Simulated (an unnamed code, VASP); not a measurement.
# Cross-check of NiS2 between VASP and the unnamed code

Wanted: the spread between two codes on one cell, functional and k mesh. The cell is taken from a series of runs on this material, whose earlier steps may have relaxed, scaled, displaced or heated it; both programs get it as it stands. Other levels of theory on this material are compared in a session of their own.

Method: plane waves, with VASP 6.6.1 beside it; LDA, in the unnamed code.

## (1) The starting structure

The cell holds 3 atoms: 1 Ni and 2 S. Its edges and angles: a = 3.405 Å, b = 3.405 Å, c = 30.000 Å, α = 90.0°, β = 90.0°, γ = 120.0°. Vacuum lies along c.

## (2) the unnamed code: zone-centre phonons, LDA

The unnamed code runs on its default PAW (the set named soft_2) files.

Second derivatives magnify differences that forces hide, and they need a tight electronic threshold.

input.yaml

```yaml
crystal:
  lattice:
    - [3.4050762795, 0.0, 0.0]
    - [-1.7025381397, 2.9488825598, 0.0]
    - [0.0, 0.0, 30.0]
  atoms:
    - { symbol: Ni, position: [0.3333333333, 0.6666666667, 0.3333333333] }
    - { symbol: S, position: [0.6666666667, 0.3333333333, 0.3689680748] }
    - { symbol: S, position: [0.6666666667, 0.3333333333, 0.2976985918] }
  periodic: [true, true, false]
kpoints:
  mp_grid: { grid: [18, 18, 1] }
hamiltonian:
  xc: lda
scf:
  occupations: { method: methfessel_paxton, width: 0.15 }
output:
  eigenvalues: true
phonons:
  method: dfpt
```

Launch:

```console
> dft run input.yaml --threads 8 --pin off --max-ram 14336MiB --backend cpu --events-out ev --progress --plain --runs-dir out
```

Numbers of over 12 decimals in the logs are rounded to 6 here.

The program printed:

```text
Engine: dft, aarch64-unknown-linux-gnu
Pseudopotentials: kind: paw
Pseudopotential: Ni, paw, valence charge 18, recommended cutoff 420 eV (normal), Ni.paw
Pseudopotential: S, paw, valence charge 6, recommended cutoff 420 eV (normal), S.paw
Functional definition: SPW92
  exchange = slater_x
  correlation = pw_c
Crystal: 3 atoms, lattice volume = 301.235 Å³
Basis set: ecut = 420 eV, 5909 PW (Γ), exchange–correlation on 48×48×432 points (8 copies of the dense FFT grid, shifted against one another)
Bands: 19, of which v1, the nominal top of the filled ones, is band 15 counted from 1 (14 counted from 0)
Symmetry: 12 space group operations
k-points: 91 of 324 (irreducible under 2 space group operations, time reversal used)
Non-local potential: Ni, projectors of the file, l = 0: 3, l = 1: 2, l = 2: 3, l = 3: 1
Non-local potential: S, projectors of the file, l = 0: 2, l = 1: 2, l = 2: 2
PAW form: soft (Blöchl's): semilocal exchange-correlation on the pseudo side does not see the compensation charge
PAW frozen core: Ni, regenerated for the run's functional, and the local potential with it (the file was generated under x = pbe(κ = 0.804, μ = 0.219515), c = pbe(β = 0.066725))
PAW frozen core: S, regenerated for the run's functional, and the local potential with it (the file was generated under x = pbe(κ = 0.804, μ = 0.219515), c = pbe(β = 0.066725))
PAW one-centre angular grid: Ni, 590 points (default); XC on 64 Gauss nodes
PAW one-centre angular grid: S, 110 points (default); XC on 64 Gauss nodes
Initial density: superposition of atomic densities (neutral atoms: chi_scale 0, normalization atom), corrected by the library's trained network
Initial wavefunctions: pseudopotential atomic-orbital guess
Functional: x = slater, c = lda
SCF iter   1: F=—  HF=-7512.714752 eV  |F-HF|=—  |Δ(HF+E_count)|=         —  Δρ=9.28e-3  dr2=3.21e-1  ethr=1.77e-3  ⟨swp⟩=12.4  Hψ=14514  notcnv=0
preconditioner: auto → LDOS  [metal: Δε(μ)=0.033 eV  Ē_g=8.666 eV  σ=0.150 eV  W_gap=0.18  n_scr=16 (ndim 8)  ℏωp=10.0 eV  f_vac=0.805  D(μ)=1.60/eV (n_scr^D=8)  β→1.0]
SCF iter   2: F=—  HF=-7512.668466 eV  |F-HF|=—  |Δ(HF+E_count)|=   4.63e-2  S|Δr|=    0.00e0  Δρ=3.36e-3  dr2=2.64e-2  ethr=1.07e-3  ⟨swp⟩=2.1  Hψ=2745  notcnv=0
SCF iter   3: F=—  HF=-7512.677689 eV  |F-HF|=—  |Δ(HF+E_count)|=   9.22e-3  S|Δr|=    0.00e0  Δρ=2.94e-3  dr2=1.74e-2  ethr=8.80e-5  ⟨swp⟩=3.7  Hψ=4068  notcnv=0
SCF iter   4: F=—  HF=-7512.676072 eV  |F-HF|=—  |Δ(HF+E_count)|=   1.62e-3  S|Δr|=    0.00e0  Δρ=9.00e-4  dr2=1.96e-3  ethr=5.80e-5  ⟨swp⟩=2.1  Hψ=2162  notcnv=0
SCF iter   5: F=—  HF=-7512.676139 eV  |F-HF|=—  |Δ(HF+E_count)|=   6.72e-5  S|Δr|=    0.00e0  Δρ=2.20e-4  dr2=1.51e-4  ethr=6.52e-6  ⟨swp⟩=2.6  Hψ=3004  notcnv=0
SCF iter   6: F=—  HF=-7512.676184 eV  |F-HF|=—  |Δ(HF+E_count)|=   4.41e-5  S|Δr|=    0.00e0  Δρ=8.95e-5  dr2=2.81e-5  ethr=5.04e-7  ⟨swp⟩=2.2  Hψ=2742  notcnv=0
SCF iter   7: F=—  HF=-7512.676182 eV  |F-HF|=—  |Δ(HF+E_count)|=   2.01e-6  S|Δr|=    0.00e0  Δρ=5.68e-5  dr2=5.19e-6  ethr=9.36e-8  ⟨swp⟩=2.6  Hψ=3010  notcnv=0
SCF iter   8: F=—  HF=-7512.676181 eV  |F-HF|=—  |Δ(HF+E_count)|=   3.35e-7  S|Δr|=    0.00e0  Δρ=2.95e-6  dr2=4.76e-8  ethr=1.73e-8  ⟨swp⟩=3.0  Hψ=3335  notcnv=0
SCF iter   9: F=—  HF=-7512.676180 eV  |F-HF|=—  |Δ(HF+E_count)|=   9.75e-7  S|Δr|=    0.00e0  Δρ=5.38e-7  dr2=8.86e-10  ethr=1.59e-10  ⟨swp⟩=3.5  Hψ=4174  notcnv=0
SCF iter  10: F=—  HF=-7512.676180 eV  |F-HF|=—  |Δ(HF+E_count)|=   1.22e-8  S|Δr|=    0.00e0  Δρ=3.31e-7  dr2=2.32e-10  ethr=2.95e-12  ⟨swp⟩=3.1  Hψ=3582  notcnv=0
SCF iter  11: F=-7512.676180 eV  HF=-7512.676180 eV  |F-HF|=7.03e-10  |Δ(HF+E_count)|=   3.50e-9  S|Δr|=    0.00e0  Δρ=3.29e-8  dr2=4.44e-12  ethr=1.00e-12  ⟨swp⟩=10.7  Hψ=13846  notcnv=0
SCF 1 converged in 11 iterations: F = -7512.676180 eV  dr2 = 4.44e-12
  greatest PAW one-centre occupation: 1.002 electrons in one spin orbital (limit 2), on the Ni atom at site 0 (counted from 0), in its partial waves of l = 1
DFPT response loops at Γ: preconditioner auto → none (partly filled bands, converged f_vac=0.804); β = 0.50; Broyden in place of MSR1
SCF converged after 11 iterations
Stability not checked: this state was not tested for a lower state beside it, because cold or Methfessel-Paxton smearing, or corrected tetrahedra, fill the levels in a way that the test cannot read (fill_not_monotonic; see scf.lower_state_search)
Free energy (F): -7512.676180 eV
Harris-Foulkes:  -7512.676180 eV  (|F-HF|=7.03e-10)
Internal energy: -7512.677049 eV  (E = F + TS)
E sigma→0 (E₀):  -7512.676397 eV
Entropy (-TS):   0.000869 eV (0.290 meV/atom)
Fermi energy:    -4.112500 eV
--- Per-component energies (eV) ---
  E_band       = -842.652515
  E_kinetic    = 500.593933
  E_local      = -58013.478019  (includes V_loc(G=0)·N_el)
  E_nonlocal   = 701.275468
  E_hartree    = 28397.291821
  E_xc         = -277.218157
  E_vxc        = -285.184915  (∫ρ·V_xc dr)
  E_paw        = -2702.895860  (= ΣΔE_a)
  E_vpaw       = -540.442833  (= ΣTr[D̂ρ^β])
  E_aug_tail   = 0.000428  (compensation charges beyond the density's cutoff)
  E_ewald      = 23881.012821
  E_core_change = 0.740516  (= ΣΔE_core)
  E_smearing   = 0.000869  (= −TS)
  E_closure    = 0.000000  (closes the sum)
  Σ components = -7512.676180   (vs F -7512.676180, Δ=0.00e0)
--- Band table (eV; the first three rows and the last of 91) ---
  k-point 0: bands = [... 11 lower, -6.0103, -4.2274, -3.9759, -3.9759, -3.7707, -3.7707, -1.6188, -0.5030]
  k-point 1: bands = [... 11 lower, -6.0303, -4.2294, -4.1554, -4.0540, -3.8570, -3.7527, -1.3937, -0.4537]
  k-point 2: bands = [... 11 lower, -6.0951, -4.5446, -4.4135, -4.2662, -3.8853, -3.7028, -0.9020, -0.3062]
  k-point 90: bands = [... 11 lower, -6.9942, -6.6035, -6.3405, -5.5850, -3.9706, -2.2699, 0.7385, 2.2576]
--- Phonons (Γ-DFPT): 4 representative perturbations + reference, on 91 of 324 k-points (Σ response iterations 24) ---
  k mesh reduced under 2 symmetry operations, with k and −k counted as one. Each operation leaves every solved perturbation unchanged. A smaller set is not used because it would not reduce the number of displacements times k-points to solve
  ASR residual: 2.570e-5 → 0.000e0 eV/Å²; symmetrization residual: 9.962e-6 eV/Å²
  ASR residual per site (eV/Å²): 2.57e-5 1.93e-5 1.93e-5
  Γ frequencies (cm⁻¹): 0.00 0.00 0.00 178.48 204.91 204.91 261.30 261.30 390.58
  non-analytic LO–TO correction: not included (Born effective charges unavailable; polar crystals: no LO–TO splitting at Γ)
```

Wall time 54 s (8 threads of Arm Neoverse V1, shared host); peak memory 2 GiB.

In the SCF lines HF is the Harris–Foulkes energy and dr2 the Hartree energy of the density residual, in eV; the loop may stop once dr2 is under the threshold and the program's other checks hold. Hψ counts applications of the Hamiltonian.

[end of part 1 of 2]

[Lines on the potential files, build, host, timing and source positions are cut from VASP's logs without a mark.]

[Logs are printed without paths, hosts, clocks, repeated set-up lines and the standing remarks that a program may print on its own settings, such as how far it seeks lower states.]

[Hosts, paths, dates, database ids (printed as entryN), source tags and the programs' standing remarks are cut or masked in the printed files.]

[VASP runs that did not converge can be left out without a line of their own.]
